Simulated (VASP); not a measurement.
Pd:

```
Pd
1.0
     0.00000    1.94000    1.94000
     1.94000    0.00000    1.94000
     1.94000    1.94000    0.00000
Pd
1
Direct
  0.00000 0.00000 0.00000
```

* Program: VASP 6.6.1
* Task: relaxation of cell and atoms
* Functional: PBE
* Potentials or basis: VASP PAW PBE potentials, recommended
* Cutoff: 230 eV
* k mesh: 18 × 18 × 18
* Occupations: methfessel-paxton, width 0.1 eV
* Spin: no spin polarisation

At the start: pressure -5.9 GPa; volume 14.60 Å³/atom.

Task: Where does the relaxation end?

Result: After 4 steps the energy has fallen by 4.9 meV/atom and the volume is 14.34 Å³/atom (-1.8 %); space group Fm-3m (No. 225).

Step by step:
| step | energy change (eV) | largest force (eV/Å) | pressure (GPa) | volume (Å³) |
| --- | --- | --- | --- | --- |
| 1 | 0.0000 | 0.0000 | -5.91 | 14.60 |
| 2 | 0.0506 | 0.0000 | 21.83 | 13.49 |
| 3 | -0.0049 | 0.0000 | -0.13 | 14.35 |
| 4 | -0.0049 | 0.0000 | 0.01 | 14.34 |

Final structure:
```xyz
1
Lattice="0.0000 1.9283 1.9283 1.9283 0.0000 1.9283 1.9283 1.9283 0.0000" Properties=species:S:1:pos:R:3 pbc="T T T"
Pd    0.0000    0.0000    0.0000
```

Time and hardware: the PBE cell relaxation behind this took 18 s of wall time on one MPI rank of Intel Xeon Platinum 8559C (Emerald Rapids). Command: `mpirun -np 1 vasp_std > vasp.out`. The host was shared with other jobs.

A second look at the settings:

A setting needs another look in the VASP run above. ENCUT = 230 eV lies below the default cutoff (ENMAX) of the Pd potential. An incomplete basis shows most in the stress, where it acts as a false pressure (Pulay stress), and so also in a relaxed cell. The usual choice for stresses is about 1.3 times the largest ENMAX.

So the calculation was run again with this line in the INCAR, all else as before:

```
ENCUT = 330
```

|  | first run | second run |
| --- | --- | --- |
| relaxed volume per atom (Å³) | 14.34 | 15.22 |
| relaxed length of the first cell vector (Å) | 2.727 | 2.782 |

With the change the relaxed volume per atom grows by 0.88 Å³ (6.1 %). As far as this setting goes, the second run's values are the better ones. The other settings and the input cell are as before, and weren't tested.

Both runs used VASP 6.6.1, the later one in a build with local bug fixes that don't change this comparison. The second took 9.8 s on one core of an Intel Xeon 6975P-C, on a shared host.
